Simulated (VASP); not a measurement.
# B5C (P6/mmm) in VASP: further runs, part 2 of 2

VASP 6.6.1. Earlier steps stand in the parts before.

### 4 Single point, PBE, collinear spin

This run uses another cell than the first one, of 8.99 Å³/atom.

File INCAR:

```
PREC = Accurate
ENCUT = 520
EDIFF = 1E-6
ISMEAR = 0
SIGMA = 0.1
LREAL = F
LASPH = T
NELM = 150
ALGO = Normal
ISIF = 2
LWAVE = F
LCHARG = T
ISPIN = 2
MAGMOM = 0 0 0 0 0 1
LORBIT = 11
GGA = PE
LELF = T
LVHAR = T
NBANDS = 22
```

File KPOINTS:

```
Automatic mesh
0
Gamma
  6 6 6
```

File POSCAR:

```
B5C
1.0
    4.2071857900      0.0000000000      0.0000000000
   -2.1035928900      3.6435297700      0.0000000000
    0.0000000000      0.0000000000      3.5201252800
B C
5 1
Direct
    0.3333333300      0.6666666700      0.0000000000
    0.6666666700      0.3333333300      0.0000000000
    0.5000000000      0.0000000000      0.5000000000
    0.5000000000      0.5000000000      0.5000000000
    0.0000000000      0.5000000000      0.5000000000
    0.0000000000      0.0000000000      0.0000000000
```

Potentials or basis: VASP PAW PBE potentials, release 64 (B, C).

The run is started by

```bash
> cat potpaw_PBE.64/B/POTCAR potpaw_PBE.64/C/POTCAR > POTCAR
> mpirun -np 1 vasp_std > vasp.out
```

OUTCAR:

```text
PREC = Accurate
   ENCUT = 520
   EDIFF = 1E-6
   ISMEAR = 0
   LREAL = F
   LASPH = T
   NELM = 150
   ISIF = 2
   ISPIN = 2
   LORBIT = 11
   GGA = PE

 ion  position               nearest neighbor table
   1  0.333  0.667  0.000-   3 2.14   3 2.14   5 2.14   5 2.14   4 2.14   4 2.14
   2  0.667  0.333  0.000-   3 2.14   3 2.14   5 2.14   5 2.14   4 2.14   4 2.14
   3  0.500  0.000  0.500-   4 2.10   4 2.10   5 2.10   5 2.10   1 2.14   2 2.14   1 2.14   2 2.14

   4  0.500  0.500  0.500-   3 2.10   3 2.10   5 2.10   5 2.10   1 2.14   2 2.14   1 2.14   2 2.14

   5  0.000  0.500  0.500-   4 2.10   4 2.10   3 2.10   3 2.10   1 2.14   2 2.14   1 2.14   2 2.14

   6  0.000  0.000  0.000-

  LATTYP: Found a hexagonal cell.
 ALAT       =     4.2071857900
 C/A-ratio  =     0.8366935657

  Lattice vectors:

 A1 = (   4.2071857900,   0.0000000000,   0.0000000000)
 A2 = (  -2.1035928900,   3.6435297700,   0.0000000000)
 A3 = (   0.0000000000,   0.0000000000,   3.5201252800)
[... 1372 lines left out ...]
  -------------------------------------------------------------------------------------
  Total      -10.6516494    -10.6516494    -15.2270921     -0.0000000      0.0000000      0.0000000
  in kB     -316.2680440   -316.2680436   -452.1217735     -0.0000004      0.0000000      0.0000000
  external PRESSURE =    -361.5526204 kB  Pullay stress =       0.0000000 kB

 VOLUME and BASIS-vectors are now :
 -----------------------------------------------------------------------------
  energy-cutoff  :      520.00
  volume of cell :       53.96
      direct lattice vectors                 reciprocal lattice vectors
     4.207185790  0.000000000  0.000000000     0.237688576  0.137229563  0.000000000
    -2.103592890  3.643529770  0.000000000     0.000000000  0.274459127  0.000000000
     0.000000000  0.000000000  3.520125280     0.000000000  0.000000000  0.284080798

 POSITION                                       TOTAL-FORCE (eV/Angst)
 -----------------------------------------------------------------------------------
     -0.00000      2.42902      0.00000         0.000000      0.000000      0.000000
      2.10359      1.21451      0.00000        -0.000000      0.000000      0.000000
      2.10359      0.00000      1.76006        -0.000000      0.000000      0.000000
      1.05180      1.82176      1.76006        -0.000000      0.000000      0.000000
     -1.05180      1.82176      1.76006        -0.000000      0.000000      0.000000
      0.00000      0.00000      0.00000        -0.000000      0.000000      0.000000
 -----------------------------------------------------------------------------------
    total drift:                               -0.000000      0.000000     -0.000000

  FREE ENERGIE OF THE ION-ELECTRON SYSTEM (eV)
  ---------------------------------------------------
  free  energy   TOTEN  =       -28.8165102378 eV

  energy  without entropy=      -28.7941345870  energy(sigma->0) =      -28.80532241

 total charge

# of ion       s       p       d       tot
------------------------------------------
    1        0.655   0.820   0.000   1.475
    2        0.655   0.820   0.000   1.475
    3        0.669   0.874   0.000   1.543
    4        0.669   0.874   0.000   1.543
    5        0.669   0.874   0.000   1.543
    6        1.077   0.947   0.000   2.023
--------------------------------------------------
tot          4.394   5.210   0.000   9.603

 magnetization (x)

# of ion       s       p       d       tot
------------------------------------------
    1        0.000   0.000   0.000   0.000
    2        0.000   0.000   0.000   0.000
    3        0.000   0.000   0.000   0.000
    4        0.000   0.000   0.000   0.000
    5        0.000   0.000   0.000   0.000
    6        0.000   0.000   0.000   0.000
--------------------------------------------------
tot          0.000   0.000   0.000   0.001
```

stdout:

```text
POSCAR found type information on POSCAR B C
 POSCAR found :  2 types and       6 ions
 scaLAPACK will be used
 LDA part: xc-table for (Slater+PW92), standard interpolation
 POSCAR, INCAR and KPOINTS ok, starting setup
 FFT: planning ... GRIDC
 FFT: planning ... GRID_SOFT
 FFT: planning ... GRID
 WAVECAR not read
 entering main loop
```

Run time: 95 s. Hardware: 1 thread of Intel Xeon 8259CL, shared host; peak memory 0.21 GiB.

Results:

| Item | Value |
| --- | --- |
| Free energy | -28.8165 eV |
| Pressure | -36.2 GPa |
| Net moment | 0.00 μB per cell |
| Valence electrons inside the program's atomic spheres | B 1.48, 1.54 (equal values listed once); C 2.02 |

Levels at points of the mesh, in eV from the Fermi level:
Spin up:
```tsv
k point	band 7	band 8	band 9	band 10	band 11	band 12
(0.00, 0.00, 0.00)	-4.67	-4.67	-1.63	1.24	1.64	1.93
(0.50, 0.00, 0.00)	-2.33	-2.21	-0.22	0.53	1.21	1.46
(0.00, 0.00, 0.50)	-2.46	-2.46	-2.12	-1.91	-1.91	-1.29
(0.50, 0.00, 0.50)	-4.93	-3.65	1.70	1.96	2.04	2.19
```
Spin down:
| k point | band 5 | band 6 | band 7 | band 8 | band 9 | band 10 | band 11 | band 12 | band 13 | band 14 |
| --- | --- | --- | --- | --- | --- | --- | --- | --- | --- | --- |
| (0.00, 0.00, 0.00) | -4.96 | -4.96 | -4.67 | -4.67 | -1.63 | 1.24 | 1.64 | 1.93 | 1.93 | 3.09 |
| (0.50, 0.00, 0.00) | -4.34 | -2.98 | -2.33 | -2.21 | -0.22 | 0.53 | 1.21 | 1.46 | 1.95 | 2.37 |
| (0.00, 0.00, 0.50) | -3.69 | -3.69 | -2.46 | -2.46 | -2.12 | -1.91 | -1.91 | -1.29 | -1.29 | -0.53 |
| (0.50, 0.00, 0.50) | -5.90 | -5.52 | -4.93 | -3.65 | 1.70 | 1.97 | 2.04 | 2.19 | 3.24 | 3.87 |

Caveat: the stress differs along the axes, from -45 to -32 GPa.

### 5 Single point, PBE

File INCAR:

```
SYSTEM = B5C
PREC = Accurate ; ENCUT = 520
EDIFF = 1E-6 ; ISMEAR = 0
SIGMA = 0.1 ; LREAL = .FALSE.
LASPH = .TRUE. ; NELM = 60
ALGO = Normal ; ISIF = 2
LWAVE = .FALSE. ; LCHARG = .FALSE.
GGA = PE ; NBANDS = 18
```

File KPOINTS:

```
Automatic mesh
0
G
  12 12 14
  0 0 0
```

File POSCAR:

```
B5C
1.0
    4.0911614097      0.0000000000      0.0000000000
   -2.0455807048      3.5430497118      0.0000000000
    0.0000000000      0.0000000000      2.8682400701
B C
5 1
Direct
    0.3333333333      0.6666666667      0.0000000000
    0.6666666667      0.3333333333      0.0000000000
    0.5000000000      0.0000000000      0.5000000000
    0.5000000000      0.5000000000      0.5000000000
    0.0000000000      0.5000000000      0.5000000000
    0.0000000000      0.0000000000      0.0000000000
```

Potentials or basis: VASP PAW PBE potentials, release 64 (B, C).

The run is started by

```bash
> cat potpaw_PBE.64/B/POTCAR potpaw_PBE.64/C/POTCAR > POTCAR
> mpirun -np 1 vasp_std > vasp.out
```

OUTCAR:

```text
SYSTEM = B5C
   PREC = Accurate
   ENCUT = 520
   EDIFF = 1E-6
   ISMEAR = 0
   LREAL = .FALSE.
   LASPH = .TRUE.
   NELM = 60
   ISIF = 2
   GGA = PE

 ion  position               nearest neighbor table
   1  0.333  0.667  0.000-   3 1.86   3 1.86   5 1.86   5 1.86   4 1.86   4 1.86
   2  0.667  0.333  0.000-   3 1.86   3 1.86   5 1.86   5 1.86   4 1.86   4 1.86
   3  0.500  0.000  0.500-   1 1.86   2 1.86   1 1.86   2 1.86   4 2.05   4 2.05   5 2.05   5 2.05

   4  0.500  0.500  0.500-   1 1.86   2 1.86   1 1.86   2 1.86   3 2.05   3 2.05   5 2.05   5 2.05

   5  0.000  0.500  0.500-   1 1.86   2 1.86   1 1.86   2 1.86   4 2.05   4 2.05   3 2.05   3 2.05
[... 714 lines left out ...]
  Total       -0.0280899     -0.0280899     -0.0074220     -0.0000000      0.0000000      0.0000000
  in kB       -1.0824825     -1.0824825     -0.2860158     -0.0000000      0.0000000      0.0000000
  external PRESSURE =      -0.8169936 kB  Pullay stress =       0.0000000 kB

 VOLUME and BASIS-vectors are now :
 -----------------------------------------------------------------------------
  energy-cutoff  :      520.00
  volume of cell :       41.58
      direct lattice vectors                 reciprocal lattice vectors
     4.091161410  0.000000000  0.000000000     0.244429369  0.141121362  0.000000000
    -2.045580705  3.543049712  0.000000000     0.000000000  0.282242723  0.000000000
     0.000000000  0.000000000  2.868240070     0.000000000  0.000000000  0.348645851

 POSITION                                       TOTAL-FORCE (eV/Angst)
 -----------------------------------------------------------------------------------
     -0.00000      2.36203      0.00000         0.000000     -0.000000      0.000000
      2.04558      1.18102      0.00000         0.000000      0.000000      0.000000
      2.04558      0.00000      1.43412        -0.000000      0.000000      0.000000
      1.02279      1.77152      1.43412        -0.000000      0.000000      0.000000
     -1.02279      1.77152      1.43412        -0.000000      0.000000      0.000000
      0.00000      0.00000      0.00000        -0.000000      0.000000      0.000000
 -----------------------------------------------------------------------------------
    total drift:                                0.000000      0.000000      0.000000

  FREE ENERGIE OF THE ION-ELECTRON SYSTEM (eV)
  ---------------------------------------------------
  free  energy   TOTEN  =       -31.3462533484 eV

  energy  without entropy=      -31.3386046333  energy(sigma->0) =      -31.34242899
```

It took 2.3 min on 1 thread of Intel Xeon 8259CL, shared host; peak memory 0.22 GiB.

Results:

```
Free energy            : -31.3463 eV
Pressure               : -0.1 GPa
Band gap on the k mesh : zero (an odd number of electrons rules out a gap without spin polarisation)
```

Stress tensor (GPa, compression positive):
```
-0.11  0.00  0.00
 0.00 -0.11  0.00
 0.00  0.00 -0.03
```

Levels at points of the mesh, in eV from the Fermi level:
```
           k point  band 5  band 6  band 7  band 8  band 9  band 10  band 11  band 12  band 13  band 14
(0.00, 0.00, 0.00)   -7.25   -7.02   -7.02   -5.88    1.81     2.24     2.34     3.27     3.27     3.90
(0.50, 0.00, 0.00)   -4.14   -2.88   -2.60   -2.07   -0.56     0.31     1.17     1.84     1.87     3.56
(0.00, 0.00, 0.50)   -5.75   -5.75   -3.33   -3.33   -2.72    -2.72    -2.15    -2.13    -1.21    -1.21
(0.50, 0.00, 0.50)   -7.33   -6.70   -6.63   -4.11    1.14     1.57     1.62     2.17     2.76     3.20
```

### 6 Relaxation of cell and atoms, PBE

File INCAR:

```
SYSTEM = B5C
  ALGO = Normal
  EDIFF = 1E-7
  EDIFFG = -0.01
  ENCUT = 600
  GGA = PE
  IBRION = 2
  ISIF = 3
  ISMEAR = 0
  LASPH = .TRUE.
  LCHARG = .FALSE.
  LREAL = .FALSE.
  LWAVE = .FALSE.
  NELM = 60
  NSW = 100
  PREC = Accurate
  SIGMA = 0.1
```

File KPOINTS:

```
k-points
0
G
  12 12 14
  0 0 0
```

POSCAR: that of step 5 with these lines changed.

```diff
@@ -2,5 +2,5 @@
 1.0
-    4.0911614097      0.0000000000      0.0000000000
-   -2.0455807048      3.5430497118      0.0000000000
-    0.0000000000      0.0000000000      2.8682400701
+    4.1015698024      0.0000000000      0.0000000000
+   -2.0507849012      3.5520636443      0.0000000000
+    0.0000000000      0.0000000000      2.8588851258
 B C
```

Potentials or basis: VASP PAW PBE potentials, release 64 (B, C).

The run is started by

```bash
> cat potpaw_PBE.64/B/POTCAR potpaw_PBE.64/C/POTCAR > POTCAR
> mpirun -np 1 vasp_std > vasp.out
```

OUTCAR:

```text
SYSTEM = B5C
   EDIFF = 1E-7
   EDIFFG = -0.01
   ENCUT = 600
   GGA = PE
   IBRION = 2
   ISIF = 3
   ISMEAR = 0
   LASPH = .TRUE.
   LREAL = .FALSE.
   NELM = 60
   NSW = 100
   PREC = Accurate

 ion  position               nearest neighbor table
   1  0.333  0.667  0.000-   5 1.86   5 1.86   3 1.86   3 1.86   4 1.86   4 1.86
   2  0.667  0.333  0.000-   5 1.86   5 1.86   3 1.86   3 1.86   4 1.86   4 1.86
   3  0.500  0.000  0.500-   1 1.86   2 1.86   1 1.86   2 1.86   4 2.05   5 2.05   4 2.05   5 2.05

   4  0.500  0.500  0.500-   1 1.86   2 1.86   1 1.86   2 1.86   5 2.05   5 2.05   3 2.05   3 2.05

   5  0.000  0.500  0.500-   1 1.86   2 1.86   1 1.86   2 1.86   4 2.05   4 2.05   3 2.05   3 2.05

   6  0.000  0.000  0.000-

  LATTYP: Found a hexagonal cell.
 ALAT       =     4.1015698024
 C/A-ratio  =     0.6970221802

  Lattice vectors:

 A1 = (   4.1015698024,   0.0000000000,   0.0000000000)
 A2 = (  -2.0507849012,   3.5520636443,   0.0000000000)
 A3 = (   0.0000000000,   0.0000000000,   2.8588851258)

Analysis of symmetry for initial positions (statically):
=====================================================================
 Subroutine PRICEL returns:
 Original cell was already a primitive cell.

 Routine SETGRP: Setting up the symmetry group for a
 hexagonal supercell.

 Subroutine GETGRP returns: Found 24 space group operations
 (whereof 24 operations were pure point group operations)
 out of a pool of 24 trial point group operations.

The static configuration has the point symmetry D_6h.

Analysis of symmetry for dynamics (positions and initial velocities):
=====================================================================
 Subroutine PRICEL returns:
 Original cell was already a primitive cell.

 Routine SETGRP: Setting up the symmetry group for a
 hexagonal supercell.

 Subroutine GETGRP returns: Found 24 space group operations
 (whereof 24 operations were pure point group operations)
 out of a pool of 24 trial point group operations.

The dynamic configuration has the point symmetry D_6h.
[... 150 lines left out ...]

 Free energy of the ion-electron system (eV)
  ---------------------------------------------------
  ext. energy  EPLUGINS =         0.00000000
  ---------------------------------------------------
  free energy    TOTEN  =       -31.33765082 eV

  energy without entropy =      -31.32957280  energy(sigma->0) =      -31.33361181

------------------------ aborting loop because EDIFF is reached ----------------------------------------

  FORCE on cell =-STRESS in cart. coord.  units (eV):
  Direction    XX          YY          ZZ          XY          YZ          ZX
  --------------------------------------------------------------------------------------
  -------------------------------------------------------------------------------------
  Total       -0.2595399     -0.2595399      0.3546238      0.0000000     -0.0000000      0.0000000
  in kB       -9.9836001     -9.9836001     13.6411482      0.0000000     -0.0000000      0.0000000
  external PRESSURE =      -2.1086840 kB  Pullay stress =       0.0000000 kB
[... 107 lines left out ...]
--------------------------------------- Ionic step        4  -------------------------------------------

 number of electron      19.0000000 magnetization

 Free energy of the ion-electron system (eV)
  ---------------------------------------------------
  ext. energy  EPLUGINS =         0.00000000
  ---------------------------------------------------
  free energy    TOTEN  =       -31.33909498 eV

  energy without entropy =      -31.33154203  energy(sigma->0) =      -31.33531851

 E-fermi :   8.0101     XC(G=0): -12.3108

 val. band max:        8.0069023373   @ k =   0.4167  -0.0000   0.2143
 cond. band min:       8.0195695027   @ k =   0.2500   0.0833   0.4286
 fundamental gap:      0.0126671654
 Fermi energy:         8.0100718046

 k-point     1 :       0.0000    0.0000    0.0000
  band No.  band energies     occupation
      1      -9.4603      2.00000
      2      -2.3731      2.00000
      3      -0.0413      2.00000
      4       0.7316      2.00000
      5       0.7316      2.00000
      6       0.9567      2.00000
      7       0.9567      2.00000
      8       2.0873      2.00000
      9       9.8135      0.00000
     10      10.2256      0.00000
     11      10.3162      0.00000
     12      11.2682      0.00000
     13      11.2682      0.00000
[... 354 lines left out ...]
  band No.  band energies     occupation
      1      -8.3455      2.00000
      2      -5.2397      2.00000
      3      -2.4410      2.00000
      4      -1.3177      2.00000
      5       2.4794      2.00000
      6       3.3619      2.00000
      7       5.1879      2.00000
      8       5.8866      2.00000
      9       7.1282      2.00000
     10       8.3944      0.00000
     11       9.1701      0.00000
     12      10.2966      0.00000
     13      10.8449      0.00000

 [... further k-points ...]

------------------------ aborting loop because EDIFF is reached ----------------------------------------

  FORCE on cell =-STRESS in cart. coord.  units (eV):
  Direction    XX          YY          ZZ          XY          YZ          ZX
  --------------------------------------------------------------------------------------
  -------------------------------------------------------------------------------------
  Total        0.0277033      0.0277033      0.0439493      0.0000000      0.0000000      0.0000000
  in kB        1.0698474      1.0698474      1.6972339      0.0000000      0.0000000      0.0000000
  external PRESSURE =       1.2789762 kB  Pullay stress =       0.0000000 kB
[... 21 lines left out ...]
  FREE ENERGIE OF THE ION-ELECTRON SYSTEM (eV)
  ---------------------------------------------------
  free  energy   TOTEN  =       -31.3390949797 eV

  energy  without entropy=      -31.3315420304  energy(sigma->0) =      -31.33531851

 reached required accuracy - stopping structural energy minimisation
```

CONTCAR:

```text
B5C
   1.00000000000000
     4.0872431380213738    0.0000000000000000    0.0000000000000000
    -2.0436215690106869    3.5396563889963382    0.0000000000000000
     0.0000000000000000    0.0000000000000000    2.8676675209107341
  B               C
     5     1
Direct
     0.3333333332999970    0.6666666667000030    0.0000000000000000
     0.6666666667000030    0.3333333332999970    1.0000000000000000
     0.5000000000000000    1.0000000000000000    0.5000000000000000
     0.5000000000000000    0.5000000000000000    0.5000000000000000
     1.0000000000000000    0.5000000000000000    0.5000000000000000
     1.0000000000000000    0.0000000000000000    0.0000000000000000

  0.00000000E+00  0.00000000E+00  0.00000000E+00
  0.00000000E+00  0.00000000E+00  0.00000000E+00
  0.00000000E+00  0.00000000E+00  0.00000000E+00
  0.00000000E+00  0.00000000E+00  0.00000000E+00
  0.00000000E+00  0.00000000E+00  0.00000000E+00
  0.00000000E+00  0.00000000E+00  0.00000000E+00
```

Run time: 5.1 min. Hardware: 1 thread of Intel Xeon 8259CL, shared host; peak memory 0.24 GiB.

Results:

* Free energy: -31.3391 eV
* Relaxed volume: 6.91 Å³/atom
* Relaxed cell: a = 4.087 Å, b = 4.087 Å, c = 2.868 Å, α = 90.00°, β = 90.00°, γ = 120.00°
* Space group after relaxing (to 0.1 Å): P6/mmm (No. 191)
* Energy gained by relaxing: 0.2 meV/atom
* Ionic steps: 4
* Pressure after relaxing: 0.1 GPa

The path:
```csv
step,energy change (eV),largest force (eV/Å),pressure (GPa),volume (Å³)
1,0.0000,0.0000,-0.21,41.65
2,-0.0013,0.0000,-0.29,41.60
3,-0.0014,0.0000,-0.31,41.58
4,-0.0014,0.0000,0.13,41.49
```

Final structure:
```
B C
1.0
     4.08724    0.00000    0.00000
    -2.04362    3.53966    0.00000
     0.00000    0.00000    2.86767
B C
5 1
Direct
  0.33333 0.66667 0.00000
  0.66667 0.33333 0.00000
  0.50000 0.00000 0.50000
  0.50000 0.50000 0.50000
  0.00000 0.50000 0.50000
  0.00000 0.00000 0.00000
```

Levels at points of the mesh, in eV from the Fermi level:
```
           k point  band 6  band 7  band 8  band 9  band 10  band 11  band 12  band 13
(0.00, 0.00, 0.00)   -7.05   -7.05   -5.92    1.80     2.22     2.31     3.26     3.26
(0.50, 0.00, 0.00)   -2.89   -2.64   -2.09   -0.58     0.30     1.15     1.82     1.87
(0.00, 0.00, 0.50)   -5.78   -3.35   -3.35   -2.75    -2.75    -2.16    -1.23    -1.23
(0.50, 0.00, 0.50)   -6.71   -6.66   -4.14    1.13     1.57     1.61     2.17     2.75
```

Caveat: the highest band isn't always empty, so the run may have too few bands.

### 7 Summary

```csv
task,spin,cell,k mesh,cutoff (eV),gap on the mesh (eV),pressure (GPa),moment (μB),relaxed volume (Å³/atom)
single point,collinear,"a = 4.102, b = 4.102, c = 2.859 Å, angles 90.0, 90.0, 120.0°, 6 atoms",6 × 6 × 6,520,none,-0.3,0.00,-
relaxation of cell and atoms,off,"relaxed from a = 4.207, b = 4.207, c = 3.520 Å, angles 90.0, 90.0, 120.0°, 6 atoms",6 × 6 × 6,600,-,0.0,-,6.92
single point,collinear,"a = 4.207, b = 4.207, c = 3.520 Å, angles 90.0, 90.0, 120.0°, 6 atoms",6 × 6 × 6,520,none,-36.2,0.00,-
single point,off,"a = 4.091, b = 4.091, c = 2.868 Å, angles 90.0, 90.0, 120.0°, 6 atoms",12 × 12 × 14,520,none,-0.1,-,-
relaxation of cell and atoms,off,"relaxed from a = 4.102, b = 4.102, c = 2.859 Å, angles 90.0, 90.0, 120.0°, 6 atoms",12 × 12 × 14,600,-,0.1,-,6.91
```

Alike in all rows: level PBE; potentials or basis VASP PAW PBE potentials, release 64 (B, C); smearing gaussian 0.1 eV.

Caveats: some runs use coarse meshes; the highest band isn't always empty, so the run may have too few bands (at least some runs); the volume moved by over 15 % at a fixed basis, so the end points are rough (at least some runs); the stress differs along the axes, from -45 to -32 GPa (at least some runs).

Total energies depend on the potentials used, so only differences within one code and one set of settings carry meaning.

The gap in the log of VASP goes by the Fermi energy; the results here count the filled bands.

A second look at the settings:

The output of some of the VASP runs behind these results holds a warning:

```
Your highest band is occupied at some k-points! Unless you are
performing a calculation for an insulator or semiconductor, without
unoccupied bands, you have included TOO FEW BANDS!! Please increase
the parameter NBANDS in file INCAR to ensure that the highest band
is unoccupied at all k-points. It is always recommended to include
a few unoccupied bands to accelerate the convergence of
molecular-dynamics runs (even for insulators or semiconductors),
since the presence of unoccupied bands improves wavefunction
prediction and helps to suppress 'band-crossings'.
```

With so few bands the highest one wasn't always empty. A run without an empty band can't tell whether further states should be occupied, and if they should, its results are off.

Each run in the table below was done again with the change shown and all else as before. The warning no longer appears. No other runs are compared here.

| run | change | quantity | first run | second run |
| --- | --- | --- | --- | --- |
| step 6: B5C, PBE, 12×12×14 mesh | NBANDS default → 19 | energy per atom, σ → 0 (eV) | -5.2226 | -5.2245 |
| B5C, PBE, 6×6×6 mesh; its input isn't in this part, but step 7 uses its results | NBANDS default → 19 | relaxed volume per atom (Å³) | 6.92 | 6.93 |

The values in the table hardly move, which could only be known by checking.

All runs used VASP 6.6.1, the later ones in a build with local bug fixes. The second runs took 103 s to 282 s each on one core of an Intel Xeon, on a shared host.
